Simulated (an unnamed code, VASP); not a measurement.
## WS2 (Tungstenite) in two plane-wave programs

Wanted: the spread between two codes on one cell, functional and k mesh. The cell is taken from a series of runs on this material, whose earlier steps may have relaxed, scaled, displaced or heated it; both programs get it as it stands.

Method: plane waves, with VASP 6.6.1 beside it; G0W0 gap at r2SCAN, in the unnamed code.

### 1. Starting point

It takes space group P6_3/mmc (No. 194, hexagonal). Conventional cell: a = 3.153 Å, b = 3.153 Å, c = 12.323 Å, α = 90.00°, β = 90.00°, γ = 120.00°. Nearest to W lie 6 S at 2.40 Å. Nearest to S lie 3 W at 2.40 Å. Farther neighbours and most contacts between anions are not listed.

As a file:

```cif
data_structure
_symmetry_space_group_name_H-M 'P 1'
_symmetry_Int_Tables_number 1
_cell_length_a 3.1532
_cell_length_b 3.1532
_cell_length_c 12.3230
_cell_angle_alpha 90.000
_cell_angle_beta 90.000
_cell_angle_gamma 120.000
_cell_volume 106.11
loop_
_atom_site_label
_atom_site_type_symbol
_atom_site_fract_x
_atom_site_fract_y
_atom_site_fract_z
_atom_site_occupancy
W1 W 0.33333 0.66667 0.25000 1
W2 W 0.66667 0.33333 0.75000 1
S3 S 0.33333 0.66667 0.62250 1
S4 S 0.66667 0.33333 0.12250 1
S5 S 0.33333 0.66667 0.87750 1
S6 S 0.66667 0.33333 0.37750 1
```

### 2. VASP: G0W0 gap, r2SCAN

Quasiparticle shifts depend on high empty states and on the cores, so they are the hardest test of two PAW sets.

Lines of VASP's logs that name or quote its potential files are left out.

The run reads the wave functions of an earlier VASP run, which isn't shown here.

The input, INCAR:

```
SYSTEM = WS2
PREC = Accurate
ENCUT = 340
ISMEAR = 0
SIGMA = 0.01
LREAL = .FALSE.
METAGGA = R2SCAN
LASPH = .TRUE.
NBANDS = 272
ALGO = EVGW0
NELMGW = 1
ENCUTGW = 100
NOMEGA = 64
PRECFOCK = Fast
NBANDSGW = 40
LWAVE = .FALSE.
LCHARG = .FALSE.
```

The input, POSCAR:

```
WS2
1.0
    3.1532000000      0.0000000000      0.0000000000
   -1.5766000000      2.7307513032      0.0000000000
    0.0000000000      0.0000000000     12.3230000000
W S
2 4
Direct
    0.3333333333      0.6666666667      0.2500000000
    0.6666666667      0.3333333333      0.7500000000
    0.3333333333      0.6666666667      0.6225000000
    0.6666666667      0.3333333333      0.1225000000
    0.3333333333      0.6666666667      0.8775000000
    0.6666666667      0.3333333333      0.3775000000
```

The input, KPOINTS:

```
Automatic mesh
0
Gamma
6 6 2
0 0 0
```

Potentials, in the order of the species: W_sv_GW and S_GW (PBE family, release 64).

On the command line:

```
$ mpirun -np 8 vasp_std
```

Numbers of over 12 decimals in the logs are rounded to 6 here.

Output:

```text
[banner, memory and clock lines left out]
running    8 mpi-ranks, on    1 nodes
 distrk:  each k-point on    8 cores,    1 groups
 distr:  one band on    1 cores,    8 groups

 POSCAR found type information on POSCAR W S
 POSCAR found :  2 types and       6 ions
|                                                                             |
|           W    W    AA    RRRRR   N    N  II  N    N   GGGG   !!!           |
|           W    W   A  A   R    R  NN   N  II  NN   N  G    G  !!!           |
|           W    W  A    A  R    R  N N  N  II  N N  N  G       !!!           |
|           W WW W  AAAAAA  RRRRR   N  N N  II  N  N N  G  GGG   !            |
|           WW  WW  A    A  R   R   N   NN  II  N   NN  G    G                |
|           W    W  A    A  R    R  N    N  II  N    N   GGGG   !!!           |
|                                                                             |
|     For optimal performance we recommend to set                             |
|       NCORE = 2 up to number-of-cores-per-socket                            |
|     NCORE specifies how many cores store one orbital (NPAR=cpu/NCORE).      |
|     This setting can greatly improve the performance of VASP for DFT.       |
|     The default, NCORE=1 might be grossly inefficient on modern             |
|     multi-core architectures or massively parallel machines. Do your [...]  |
|     Unfortunately you need to use the default for GW and RPA                |
|     calculations (for HF NCORE is supported but not extensively tested      |
|     yet).                                                                   |
|                                                                             |

|                                                                             |
|               ----> ADVICE to this user running VASP <----                  |
|                                                                             |
|     You enforced a specific xc type in the INCAR file but a different       |
|     [... a line on the potential file left out ...]
|     I HOPE YOU KNOW WHAT YOU ARE DOING!                                     |
|                                                                             |

|                                                                             |
|           W    W    AA    RRRRR   N    N  II  N    N   GGGG   !!!           |
|           W    W   A  A   R    R  NN   N  II  NN   N  G    G  !!!           |
|           W    W  A    A  R    R  N N  N  II  N N  N  G       !!!           |
|           W WW W  AAAAAA  RRRRR   N  N N  II  N  N N  G  GGG   !            |
|           WW  WW  A    A  R   R   N   NN  II  N   NN  G    G                |
|           W    W  A    A  R    R  N    N  II  N    N   GGGG   !!!           |
|                                                                             |
|     The default for ENCUTGWSOFT is different in this version of VASP.       |
|     please manually set ENCUTGWSOFT =100 in the INCAR file.                 |
|                                                                             |

 LDA part: xc-table for (None), standard interpolation
 found WAVECAR, reading the header
 POSCAR, INCAR and KPOINTS ok, starting setup
 FFT: planning ... GRIDC
 FFT: planning ... GRID_SOFT
 FFT: planning ... GRID
 reading WAVECAR
 the WAVECAR file was read successfully
 initial charge from wavefunction

 The Fermi energy was updated, please check that it is located mid-gap
 values below the HOMO (VB) or above the LUMO (CB) will cause erroneous energies
 E-fermi :   8.2963

 calculate exact exchange contribution
 the WAVEDER file was read successfully
|                                                                             |
|           W    W    AA    RRRRR   N    N  II  N    N   GGGG   !!!           |
|           W    W   A  A   R    R  NN   N  II  NN   N  G    G  !!!           |
|           W    W  A    A  R    R  N N  N  II  N N  N  G       !!!           |
|           W WW W  AAAAAA  RRRRR   N  N N  II  N  N N  G  GGG   !            |
|           WW  WW  A    A  R   R   N   NN  II  N   NN  G    G                |
|           W    W  A    A  R    R  N    N  II  N    N   GGGG   !!!           |
|                                                                             |
|     Automatic setting of frequency mesh for GW failed. Frequency mesh       |
|     properly not suitable for determining QP energies. Consider             |
|     increasing number of kpoints.                                           |
|                                                                             |

energies w=
    0.000    0.000    0.838    0.000    1.674    0.000    2.507    0.000
    3.334    0.000    4.154    0.000    4.966    0.000    5.770    0.000
    6.563    0.000    7.345    0.000    8.118    0.000    8.879    0.000
    9.630    0.000   10.371    0.000   11.103    0.000   11.827    0.000
   12.543    0.000   13.252    0.000   13.955    0.000   14.655    0.000
   15.351    0.000   16.046    0.000   16.741    0.000   17.437    0.000
   18.136    0.000   18.840    0.000   19.551    0.000   20.271    0.000
   21.001    0.000   21.744    0.000   22.503    0.000   23.280    0.000
   24.078    0.000   24.900    0.000   25.749    0.000   26.631    0.000
   27.548    0.000   28.507    0.000   29.512    0.000   30.571    0.000
   31.690    0.000   32.879    0.000   34.146    0.000   35.505    0.000
   36.969    0.000   38.555    0.000   40.282    0.000   42.174    0.000
   44.261    0.000   46.579    0.000   49.174    0.000   52.102    0.000
   55.438    0.000   59.277    0.000   63.747    0.000   69.021    0.000
   75.340    0.000   83.048    0.000   92.660    0.000  104.973    0.000
  121.295    0.000  143.938    0.000  177.393    0.000  231.725    0.000
 responsefunction array rank=     264
 LDA part: xc-table for (None), standard interpolation

 allocating   8 responsefunctions rank=   264
 shmem allocating  64 responsefunctions rank=   264
 response function shared by NCSHMEM nodes    1
 Doing            8  frequencies on each core in blocks of           64
NQ=   1    0.0000    0.0000    0.0000,
|.........|.........|.........|.........|.........|.........|.........|.........
 performed       1225000 updates of chi_q(r,r)
 total number of BLAS operations        637.59 Gflops
NQ=   2    0.1667   -0.0000    0.0000,
|.........|.........|.........|.........|.........|.........|.........|.........
 performed       3451000 updates of chi_q(r,r)
 total number of BLAS operations       1832.50 Gflops
NQ=   3    0.3333   -0.0000    0.0000,
|.........|.........|.........|.........|.........|.........|.........|.........
 performed       5677000 updates of chi_q(r,r)
 total number of BLAS operations       2875.70 Gflops
NQ=   4    0.5000   -0.0000    0.0000,
|.........|.........|.........|.........|.........|.........|.........|.........
 performed       7337000 updates of chi_q(r,r)
 total number of BLAS operations       3628.33 Gflops
NQ=   5    0.1667    0.1667    0.0000,
|.........|.........|.........|.........|.........|.........|.........|.........
 performed       9563000 updates of chi_q(r,r)
 total number of BLAS operations       4662.92 Gflops
NQ=   6    0.3333    0.1667    0.0000,
|.........|.........|.........|.........|.........|.........|.........|.........
 performed      12050000 updates of chi_q(r,r)
 total number of BLAS operations       5752.68 Gflops
NQ=   7    0.3333    0.3333    0.0000,
|.........|.........|.........|.........|.........|.........|.........|.........
 performed      13493000 updates of chi_q(r,r)
 total number of BLAS operations       6417.73 Gflops
NQ=   8    0.0000    0.0000    0.5000,
|.........|.........|.........|.........|.........|.........|.........|.........
 performed      14718000 updates of chi_q(r,r)
 total number of BLAS operations       7020.80 Gflops
NQ=   9    0.1667   -0.0000    0.5000,
|.........|.........|.........|.........|.........|.........|.........|.........
 performed      16944000 updates of chi_q(r,r)
 total number of BLAS operations       8116.37 Gflops
NQ=  10    0.3333   -0.0000    0.5000,
|.........|.........|.........|.........|.........|.........|.........|.........
 performed      19170000 updates of chi_q(r,r)
 total number of BLAS operations       9159.57 Gflops
NQ=  11    0.5000   -0.0000    0.5000,
|.........|.........|.........|.........|.........|.........|.........|.........
 performed      20830000 updates of chi_q(r,r)
 total number of BLAS operations       9874.72 Gflops
NQ=  12    0.1667    0.1667    0.5000,
|.........|.........|.........|.........|.........|.........|.........|.........
 performed      23056000 updates of chi_q(r,r)
 total number of BLAS operations      10866.83 Gflops
NQ=  13    0.3333    0.1667    0.5000,
|.........|.........|.........|.........|.........|.........|.........|.........
 performed      25543000 updates of chi_q(r,r)
 total number of BLAS operations      12013.19 Gflops
NQ=  14    0.3333    0.3333    0.5000,
|.........|.........|.........|.........|.........|.........|.........|.........
 performed      26986000 updates of chi_q(r,r)
 total number of BLAS operations      12711.91 Gflops
 resolving degeneracies of screened two electron integrals

 calculate QP shifts <psi_nk| G(iteration)W_0 |psi_nk>: iteration 1
 entering main loop
```

OUTCAR, selected parts (step 2):

```text
ion  position               nearest neighbor table
   1  0.333  0.667  0.250-   4 2.40   6 2.40   4 2.40   6 2.40   4 2.40   6 2.40
   2  0.667  0.333  0.750-   3 2.40   5 2.40   3 2.40   5 2.40   3 2.40   5 2.40
   3  0.333  0.667  0.623-   2 2.40   2 2.40   2 2.40
   4  0.667  0.333  0.123-   1 2.40   1 2.40   1 2.40
   5  0.333  0.667  0.877-   2 2.40   2 2.40   2 2.40
   6  0.667  0.333  0.377-   1 2.40   1 2.40   1 2.40

  LATTYP: Found a hexagonal cell.
 ALAT       =     3.1532000000
 C/A-ratio  =     3.9080933655

 Subroutine GETGRP returns: Found 24 space group operations
 (whereof 12 operations were pure point group operations)

The static configuration has the point symmetry D_3d.
 The point group associated with its full space group is D_6h.

 Found     14 irreducible k-points:

   k-points           NKPTS =     14   k-points in BZ     NKDIM =     72   number of bands    NBANDS=    272

   dimension x,y,z NGX =    20 NGY =   20 NGZ =   80
   dimension x,y,z NGXF=    40 NGYF=   40 NGZF=  160

   ENCUT  =  340.0 eV  24.99 Ry    5.00 a.u.   4.74  4.74 18.53*2*pi/ulx,y,z

   NELECT =      52.0000    total number of electrons

  energy-cutoff  :      340.00
  volume of cell :      106.11
      direct lattice vectors                 reciprocal lattice vectors
     3.153200000  0.000000000  0.000000000     0.317138145  0.183099794  0.000000000
    -1.576600000  2.730751303  0.000000000     0.000000000  0.366199587  0.000000000
     0.000000000  0.000000000 12.323000000     0.000000000  0.000000000  0.081149071

 k-points in reciprocal lattice and weights: Automatic mesh
   0.00000000  0.00000000  0.00000000       0.014
   0.16666667 -0.00000000  0.00000000       0.083
   0.33333333 -0.00000000  0.00000000       0.083
   0.50000000 -0.00000000  0.00000000       0.042
   0.16666667  0.16666667  0.00000000       0.083
   0.33333333  0.16666667  0.00000000       0.167
   0.33333333  0.33333333  0.00000000       0.028
   0.00000000  0.00000000  0.50000000       0.014
   0.16666667 -0.00000000  0.50000000       0.083
[...]
0.33333333  0.16666667  0.50000000       0.167
   0.33333333  0.33333333  0.50000000       0.028

 E-fermi :   8.2963

 QP shifts <psi_nk| G(iteration)W_0 |psi_nk>: iteration 1
 for sc-GW calculations column KS-energies equals QP-energies in previous step
 and V_xc(KS)=  KS-energies - (<T + V_ion + V_H > + <T+V_H+V_ion>^1  + <V_x>^1)
 k-point   1 :       0.0000    0.0000    0.0000
  band No.  KS-energies  QP-energies   sigma(KS)   V_xc(KS)     V^pw_x(r,r')   Z            occupation Imag(sigma)
    ...
     23       5.4206       5.4216     -15.4971     -15.4984     -17.2329       0.7727       2.0000       0.2054
     24       6.1037       5.9177     -14.2775     -14.0374     -16.4028       0.7747       2.0000       0.2225
     25       6.4909       6.4619     -14.3867     -14.3493     -15.4925       0.7760       2.0000       0.1726
     26       7.7533       7.8163     -15.3507     -15.4320     -16.0251       0.7753       2.0000       0.1104
     27      10.2152      10.8451     -14.1860     -14.9976     -10.3204       0.7763       0.0000      -0.2463
     28      10.2152      10.8451     -14.1860     -14.9976     -10.3204       0.7763       0.0000      -0.2463
     29      10.2269      10.8482     -14.1055     -14.9055     -10.2273       0.7766       0.0000      -0.2471
     30      10.2269      10.8482     -14.1055     -14.9055     -10.2273       0.7766       0.0000      -0.2471
    ...

 k-point   2 :       0.1667   -0.0000    0.0000
  band No.  KS-energies  QP-energies   sigma(KS)   V_xc(KS)     V^pw_x(r,r')   Z            occupation Imag(sigma)
    ...
     23       5.2827       5.1086     -14.2452     -14.0200     -16.4126       0.7731       2.0000       0.2387
     24       6.1661       5.9904     -14.2814     -14.0546     -16.3839       0.7745       2.0000       0.2171
     25       6.4410       6.4382     -14.7107     -14.7071     -15.9078       0.7741       2.0000       0.1773
     26       6.8830       6.9028     -14.9702     -14.9958     -16.0040       0.7741       2.0000       0.1514
     27       9.4546       9.9499     -13.7097     -14.3464     -10.1398       0.7779       0.0000      -0.2225
     28       9.8683      10.4394     -14.2306     -14.9698     -10.6348       0.7726       0.0000      -0.2392
     29      10.1123      10.6986     -14.4368     -15.1982     -10.7108       0.7701       0.0000      -0.2580
     30      10.1172      10.7031     -14.2403     -14.9948     -10.3712       0.7765       0.0000      -0.2536
    ...

 k-point   3 :       0.3333   -0.0000    0.0000
  band No.  KS-energies  QP-energies   sigma(KS)   V_xc(KS)     V^pw_x(r,r')   Z            occupation Imag(sigma)
    ...
     23       5.3202       5.2174     -14.7137     -14.5803     -16.8762       0.7710       2.0000       0.2398
     24       5.4529       5.3655     -14.8454     -14.7323     -16.9378       0.7726       2.0000       0.2310
     25       5.6398       5.5790     -14.2511     -14.1727     -15.7408       0.7756       2.0000       0.2188
     26       5.9262       5.8912     -14.5732     -14.5280     -16.0237       0.7750       2.0000       0.2050
     27       9.5356      10.0690     -14.0312     -14.7172     -10.2496       0.7775       0.0000      -0.2387
     28       9.7824      10.4180     -15.0948     -15.9204     -11.1984       0.7698       0.0000      -0.2564
     29       9.9510      10.5925     -15.2296     -16.0648     -11.2742       0.7681       0.0000      -0.2671
     30      10.3205      10.9266     -14.6527     -15.4393     -10.6407       0.7706       0.0000      -0.2852
    ...

 k-point   4 :       0.5000   -0.0000    0.0000
  band No.  KS-energies  QP-energies   sigma(KS)   V_xc(KS)     V^pw_x(r,r')   Z            occupation Imag(sigma)
    ...
     23       5.6231       5.4887     -14.3750     -14.2016     -16.4996       0.7747       2.0000       0.2258
     24       5.8314       5.7146     -14.5453     -14.3949     -16.5973       0.7765       2.0000       0.2154
     25       5.9514       5.8051     -13.8000     -13.6130     -15.3670       0.7821       2.0000       0.2008
     26       6.1396       6.0555     -14.2502     -14.1423     -15.7161       0.7793       2.0000       0.1921
     27      10.1962      10.9024     -16.0947     -17.0206     -11.8130       0.7626       0.0000      -0.3010
     28      10.2427      10.9472     -16.1153     -17.0399     -11.8076       0.7619       0.0000      -0.3053
     29      10.4778      11.0956     -14.8829     -15.6869     -10.6112       0.7684       0.0000      -0.3135
     30      10.7733      11.4402     -15.6599     -16.5329     -11.2402       0.7639       0.0000      -0.3435
    ...

[... 4 further parts left out ...]
```

This run has no spin polarisation, so a moment on W, if there is one, isn't seen.

### Going back to the frequency grid

Before these numbers are used, one warning in the log of VASP's run of step 2 needs an answer:

```text
 -----------------------------------------------------------------------------
|                                                                             |
|           W    W    AA    RRRRR   N    N  II  N    N   GGGG   !!!           |
|           W    W   A  A   R    R  NN   N  II  NN   N  G    G  !!!           |
|           W    W  A    A  R    R  N N  N  II  N N  N  G       !!!           |
|           W WW W  AAAAAA  RRRRR   N  N N  II  N  N N  G  GGG   !            |
|           WW  WW  A    A  R   R   N   NN  II  N   NN  G    G                |
|           W    W  A    A  R    R  N    N  II  N    N   GGGG   !!!           |
|                                                                             |
|     Automatic setting of frequency mesh for GW failed. Frequency mesh       |
|     properly not suitable for determining QP energies. Consider             |
|     increasing number of kpoints.                                           |
|                                                                             |
 -----------------------------------------------------------------------------
```

NOMEGA = 64 has to cover frequencies up to 232 eV, and near 10 eV its points are 0.74 eV apart. Its first step, 0.84 eV, is too large beside a starting gap of 1.09 eV. The warning suggests more k points, but the grid itself can be refined on the same mesh. A coarse grid also brings a wide broadening, because the default CSHIFT goes as OMEGAMAX/NOMEGA, and that shifts the quasiparticle levels.

The cure is more frequencies, with the end of the grid's dense part (OMEGAMAX) set by hand. CSHIFT is fixed as well, or the broadening would change with every grid. After a fresh ground state and empty bands, the GW step runs with these changes:

```diff
-NOMEGA = 64
+NOMEGA = 384
+MAXMEM = 1400
+OMEGAMAX = 30
+CSHIFT = 0.2
```

MAXMEM only caps each rank's memory. Started by `mpirun -np 16 vasp_std`, it gives these band edges in OUTCAR:

```text
 k-point   1 :       0.0000    0.0000    0.0000
  band No.  KS-energies  QP-energies   sigma(KS)   V_xc(KS)     V^pw_x(r,r')   Z            occupation Imag(sigma)
    ...
     26       7.7533       7.8392     -15.3202     -15.4320     -16.0251       0.7690       2.0000       0.0128
    ...
 k-point   5 :       0.1667    0.1667    0.0000
  band No.  KS-energies  QP-energies   sigma(KS)   V_xc(KS)     V^pw_x(r,r')   Z            occupation Imag(sigma)
    ...
     27       8.8392       9.2358     -13.5029     -14.0131     -10.0109       0.7774       0.0000      -0.0354
```

All runs of the test:

| run | NOMEGA | OMEGAMAX (eV) | CSHIFT (eV) | spacing near 10 eV (eV) | grid warning | gap (eV) |
| --- | --- | --- | --- | --- | --- | --- |
| first run | 64 | default | default | 0.74 | yes | 1.495 |
| the same again | 64 | default | default | 0.74 | yes | 1.495 |
| test | 192 | 30 | 0.4 | 0.30 | no | 1.409 |
| test | 192 | 30 | 0.2 | 0.30 | no | 1.399 |
| rerun | 384 | 30 | 0.2 | 0.15 | no | 1.397 |

Doubling the grid from 192 to 384 points moves the gap by 2 meV, and the warning is gone. Halving the broadening from 0.4 to 0.2 eV moves it by 10 meV. So the frequency integration is now good to about 0.02 eV. The first run was on 8 MPI ranks of Intel Xeon Platinum 8259CL at 2.50GHz (Skylake/Cascade Lake), shared host. The new runs used another build of VASP 6.6.1, on 16 MPI ranks of AMD EPYC (Zen 4) in a virtual machine, shared host.

The quasiparticle gap on this mesh is 1.40 eV, not 1.50 eV: the first grid put it 0.10 eV (7 %) too high. The smallest direct gap goes from 2.50 to 2.41 eV. Anything else that rests on VASP's first quasiparticle levels still carries the first grid's error. The reruns keep the bands, response cutoff and k mesh of the first, so they say nothing about convergence in those.

(Continued in part 2 of 2.)

[Lines on the potential files, build, host, timing and source positions are cut from VASP's logs without a mark.]

[Logs are printed without paths, hosts, clocks, repeated set-up lines and the standing remarks that a program may print on its own settings, such as how far it seeks lower states.]

[Hosts, paths, dates, database ids (printed as entryN), source tags and the programs' standing remarks are cut or masked in the printed files.]
